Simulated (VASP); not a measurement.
Wanted: the native input for a VASP 6.6.1 run.

| Quantity | Value |
| --- | --- |
| Task | single point |
| Functional | LDA |
| Potentials or basis | VASP PAW LDA potentials, release 64 (Mg_sv, C) |
| Cutoff | 600 eV |
| k mesh | 5 × 5 × 5 |
| Occupations | fermi-dirac, width 0.05 eV |
| Spin | no spin polarisation |
| Dipole correction | no |
| Further INCAR settings | ALGO = Normal; EDIFF = 1e-06; NBANDS = 27 |

The structure of MgC2 lies in POSCAR:

```
MgC2
1.0
    3.7201398572      0.0000000000      0.0000000000
    0.0000000000      3.7201398572      0.0000000000
    0.0000000000      0.0000000000      4.4738001684
Mg C
2 4
Direct
    0.0000000000      0.0000000000      0.5000000000
    0.5000000000      0.5000000000      0.0000000000
    0.3831073932      0.6168926068      0.5000000000
    0.1168926068      0.1168926068      0.0000000000
    0.6168926068      0.3831073932      0.5000000000
    0.8831073932      0.8831073932      0.0000000000
```

These files were run (other wordings do the same):

INCAR

```
SYSTEM = MgC2
ALGO = Normal
EDIFF = 1E-6
ENCUT = 600
GGA = CA
GGA_COMPAT = .False.
ISIF = 2
ISMEAR = -1
LASPH = .True.
LCHARG = .False.
LREAL = .False.
LWAVE = .False.
NBANDS = 27
NELM = 120
PREC = Accurate
SIGMA = 0.05
```

KPOINTS

```
k-points
0
Gamma
  5 5 5
  0 0 0
```

Potentials or basis: VASP PAW LDA potentials, release 64 (Mg_sv, C).

Launch:

```bash
$ cat potpaw_LDA.64/Mg_sv/POTCAR potpaw_LDA.64/C/POTCAR > POTCAR
$ mpirun -np 1 vasp_std > vasp.out
```

Results of the run:

```
Pressure               : 20.3 GPa
Largest force          : 0.074 eV/Å
Band gap on the k mesh : 1.57 eV (least direct gap 1.89 eV)
```

Caveat: the cutoff is under 1.25 times the usual one of these potentials, so pressure, stress and relaxed cells hold a basis-set (Pulay) error; the cell stands under pressure; an odd mesh through Γ misses points on the zone boundary, where band edges can lie.

Run time: 19 s on 1 thread of AMD EPYC 9R45 96-Core Processor (Zen 5), on a shared host, peak memory 0.13 GiB.

Refining the calculation:

There is a fault in the input of the VASP run above. ENCUT = 600 eV leaves little margin over the default cutoff (ENMAX) of the Mg_sv potential. An incomplete basis shows most in the stress, where it acts as a false pressure (Pulay stress), and so also in a relaxed cell. The usual choice for stresses is about 1.3 times the largest ENMAX.

The run was repeated with this line in the INCAR, and nothing else changed:

```
ENCUT = 650
```

|  | first run | second run |
| --- | --- | --- |
| pressure (GPa) | 20.26 | 20.01 |
| gap on the k mesh (eV) | 1.57 | 1.57 |
| largest force on an atom (eV/Å) | 0.074 | 0.074 |

With the change the pressure falls by 0.25 GPa. As far as this setting goes, the second run's values are the better ones. The other settings and the input cell are as before, and weren't tested.

Both runs used VASP 6.6.1, the later one in a build with local bug fixes that don't change this comparison. The second took 20 s on one core of an Intel Xeon 6975P-C, on a shared host.
